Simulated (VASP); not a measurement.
## TiTe2: interstitial Li from one void to a neighbouring one

Aim: the barrier for one hop in TiTe2: interstitial Li from one void to a neighbouring one. The start is a cell from a database of measured crystal structures.

Main program and level: VASP 6.6.1; PBE, no spin polarisation; plane waves and PAW (Te, Ti), in the first sound run; inputs show where later runs differ.

Most raw output is cut from this account.

## (1) The host crystal

It takes space group P-3m1 (No. 164, trigonal). Conventional cell: a = 3.777 Å, b = 3.777 Å, c = 6.498 Å, α = 90.00°, β = 90.00°, γ = 120.00°. Nearest to Te lie 3 Ti at 2.77 Å. Ti has 6 Te at 2.77 Å nearest. Farther neighbours and most contacts between anions are not listed.

## (2) Relax the host

First cell and atoms are relaxed at a raised cutoff, so that later runs start from this functional's own cell.

INCAR

```
SYSTEM = TiTe2
PREC = Accurate
ENCUT = 350
EDIFF = 1E-06
NELM = 120
ISMEAR = 0
SIGMA = 0.1
LREAL = .FALSE.
ALGO = Normal
GGA = PE
NBANDS = 14
LASPH = .TRUE.
LORBIT = 11
LWAVE = .FALSE.
LCHARG = .FALSE.
KPAR = 3
IBRION = 2
NSW = 40
ISIF = 3
EDIFFG = -0.02
POTIM = 0.4
```

POSCAR

```
TiTe2
1.0
    3.7770000000      0.0000000000      0.0000000000
   -1.8885000000      3.2709779501      0.0000000000
    0.0000000000      0.0000000000      6.4980000000
Te Ti
2 1
Direct
    0.3333333333      0.6666666667      0.7372000000
    0.6666666667      0.3333333333      0.2628000000
    0.0000000000      0.0000000000      0.0000000000
```

KPOINTS

```
Automatic mesh
0
Gamma
6 6 3
0 0 0
```

PAW data sets: Te and Ti (PBE family, release 64).

The run is started by

```bash
$ mpirun -np 3 vasp_std
```

Elapsed: 11 s, on 3 MPI ranks of AMD EPYC 9R45, shared host; peak memory 0.41 GiB; 30 s of CPU time.

This run has no spin polarisation, so a moment on Ti, if there is one, isn't seen. The k-mesh is coarse for a metal. The data set Ti keeps the semicore shell frozen, which is cheaper and a little less accurate. The run keeps the 12 symmetry operations of its start, so it cannot find a distortion of lower symmetry.

Relaxation path:

```csv
step,energy less that of the first step (eV),largest force (eV/Å),pressure (GPa),volume (Å³)
1,0.0000,0.0978,0.27,80.28
2,-0.0012,0.1032,0.09,80.69
3,-0.0022,0.1113,-0.26,81.43
4,-0.0030,0.0770,-0.15,81.46
5,-0.0039,0.0062,0.09,81.52
6,-0.0039,0.0142,0.16,81.54
7,-0.0045,0.0126,0.11,81.76
8,-0.0053,0.0086,-0.03,82.44
```

```csv
"conventional cell, symmetrised",before,after,change
a (Å),3.777,3.794,+0.4 %
b (Å),3.777,3.794,+0.4 %
c (Å),6.498,6.614,+1.8 %
volume (Å³/atom),26.76,27.48,+2.7 %
```

The atoms that moved most (Å, as changes of fractional coordinates times the final cell):

```csv
atom,dx,dy,dz,length
Te1,0.000,0.000,0.042,0.042
Te2,0.000,0.000,-0.042,0.042
```

The relaxed structure:

```xyz
3
Lattice="3.7939 0.0000 0.0000 -1.8969 3.2856 0.0000 0.0000 0.0000 6.6136" Properties=species:S:1:pos:R:3 pbc="T T T"
Te    0.0000    2.1904    4.9175
Te    1.8969    1.0952    1.6960
Ti    0.0000    0.0000    0.0000
```

Numbers from this step:

```
electronic cycles                               : 54
electrons                                       : 16
free energy (TOTEN)                             : -16.11 eV
energy at zero smearing                         : -16.11 eV
Fermi energy                                    : 5.358 eV
labelled metallic, from the levels on this mesh : yes
```

The run ended after 8 ionic steps, 0.005 eV below its first step, once forces and stress met EDIFFG = -0.02.

## (3) Relax the start

This step: PBE, no spin polarisation; plane waves and PAW (Te, Ti, Li) (VASP 6.6.1).

System of this step: LiTi8Te16. The cell holds 25 atoms: 16 Te, 8 Ti and 1 Li. Cell: a = 7.588 Å, b = 7.588 Å, c = 13.227 Å, α = 90.0°, β = 90.0°, γ = 120.0°. It derives from TiTe2. Nearest the centre at fractional (0.000, 0.250, 0.250): Li25 at 1.88 Å, Te13 at 1.96 Å, Te1 at 1.96 Å, Te9 at 3.28 Å, Te11 at 3.31 Å, Te5 at 3.32 Å, Te7 at 3.32 Å, Ti19 at 3.78 Å.

A path needs two true minima; the start is relaxed with symmetry off.

INCAR

```
SYSTEM = LiTi8Te16
PREC = Normal
ENCUT = 280
EDIFF = 1E-05
NELM = 120
ISMEAR = 1
SIGMA = 0.15
LREAL = Auto
ALGO = Fast
GGA = PE
NBANDS = 84
LASPH = .TRUE.
LORBIT = 11
LWAVE = .FALSE.
LCHARG = .FALSE.
KPAR = 3
IBRION = 2
NSW = 60
ISIF = 2
EDIFFG = -0.05
POTIM = 0.4
MAXMIX = 40
ISYM = 0
```

POSCAR

```
LiTi8Te16
1.0
    7.5877981536      0.0000000000      0.0000000000
   -3.7938990768      6.5712259598      0.0000000000
    0.0000000000      0.0000000000     13.2271116712
Te Ti Li
16 8 1
Direct
    0.1688278882      0.3358339875      0.3722765340
    0.1646095487      0.3360888493      0.8724518368
    0.1661356970      0.8351020082      0.3723281482
    0.1674851969      0.8334198385      0.8726035531
    0.6644775989      0.3328375052      0.3710479115
    0.6683055604      0.3334542305      0.8713346900
    0.6642143123      0.8325505503      0.3717892094
    0.6679095178      0.8372719099      0.8732991114
    0.3233125481      0.1609173186      0.1279588386
    0.3325456382      0.1673169045      0.6285517028
    0.3372232978      0.6632821513      0.1276521459
    0.3397018363      0.6686349539      0.6292256844
    0.8294704920      0.1616506310      0.1284763164
    0.8317529066      0.1629311321      0.6271900320
    0.8317057300      0.6637912470      0.1280745133
    0.8336391631      0.6667749760      0.6274575659
    0.0029211730      0.0027123309      0.0004851374
   -0.0010432818      0.0022268365      0.4992417997
    0.0006862699      0.4967379377      0.0013827164
   -0.0019532121      0.4961993427      0.4995253696
    0.5005577334      0.0008302601     -0.0014851135
    0.4973848992      0.0006074499      0.4992942532
    0.5017765744      0.5023116524     -0.0024930422
    0.5025341696      0.5037273013      0.4995501258
   -0.0009923996      0.0022895083      0.2503832228
```

KPOINTS

```
Automatic mesh
0
Gamma
3 3 2
0 0 0
```

The projector-augmented-wave data sets are Te, Ti and Li (PBE family, release 64).

The run is started by

```bash
$ mpirun -np 3 vasp_std
```

Wall time 4 min (3 MPI ranks); peak memory 0.99 GiB; 12 min of CPU time.

This run has no spin polarisation, so a moment on Ti, if there is one, isn't seen. Its electron count is odd, so without a moment it is a metal by construction.

The steps of the relaxation:

```csv
step,energy less that of the first step (eV),largest force (eV/Å)
1,0.0000,0.8945
2,-0.0720,0.5291
3,-0.1220,0.2357
4,-0.1346,0.1567
5,-0.1438,0.1500
6,-0.1520,0.0709
7,-0.1550,0.0735
8,-0.1551,0.0922
9,-0.1589,0.0787
10,-0.1601,0.0701
11,-0.1598,0.1267
12,-0.1605,0.0829
13,-0.1640,0.0561
14,-0.1652,0.0725
15,-0.1655,0.0543
16,-0.1676,0.0377
```

The atoms that moved most (Å):

```csv
atom,dx,dy,dz,length
Te9,0.091,0.055,-0.053,0.119
Ti19,0.011,0.039,-0.081,0.091
Te13,-0.027,0.053,-0.062,0.086
Te8,0.014,-0.025,-0.075,0.080
Ti22,0.022,0.036,0.065,0.078
Ti24,0.019,-0.043,0.062,0.078
Te2,0.028,-0.029,-0.066,0.077
Ti20,-0.035,0.012,0.065,0.075
```

Final coordinates:

```xyz
25
Lattice="7.5878 0.0000 0.0000 -3.7939 6.5712 0.0000 0.0000 0.0000 13.2271" Properties=species:S:1:pos:R:3 pbc="T T T"
Te   -0.0064    2.2340    4.9727
Te    0.0018    2.1793   11.4739
Te   -1.8610    5.4586    4.9733
Te   -1.9040    5.4820   11.4717
Te    3.7882    2.1937    4.9332
Te    3.7890    2.1853   11.5016
Te    1.8587    5.4571    4.9715
Te    1.9051    5.4773   11.4766
Te    1.9340    1.1122    1.6394
Te    1.8862    1.0921    8.3642
Te   -0.0020    4.3790    1.6790
Te   -0.0078    4.3869    8.3367
Te    5.6536    1.1153    1.6372
Te    5.6974    1.0947    8.3605
Te    3.7951    4.3345    1.6387
Te    3.7886    4.3884    8.3627
Ti   -0.0007   -0.0025   -0.0381
Ti   -0.0032   -0.0004    6.6517
Ti   -1.8685    3.3036   -0.0626
Ti   -1.9328    3.2729    6.6718
Ti    3.7971   -0.0414   -0.0564
Ti    3.7933    0.0403    6.6696
Ti    1.8640    3.2993   -0.0541
Ti    1.9208    3.2673    6.6697
Li    0.0026   -0.0004    3.3014
```

This step gave:

```yaml
electronic_cycles: 120
electrons: 129
free_energy_toten: -132.0545 eV
energy_at_zero_smearing: -132.0463 eV
fermi_energy: 5.526 eV
```

The run ended after 16 ionic steps, 0.168 eV below its first step, once the forces on the free atoms met EDIFFG = -0.05.

(Continued.)

[Lines on the potential files, build, host, timing and source positions are cut from VASP's logs without a mark.]

[Logs are printed without paths, hosts, clocks, repeated set-up lines and the standing remarks that a program may print on its own settings, such as how far it seeks lower states.]

[Hosts, paths, dates, database ids (printed as entryN), source tags and the programs' standing remarks are cut or masked in the printed files.]

[Runs that stopped without an error message from VASP are left out.]
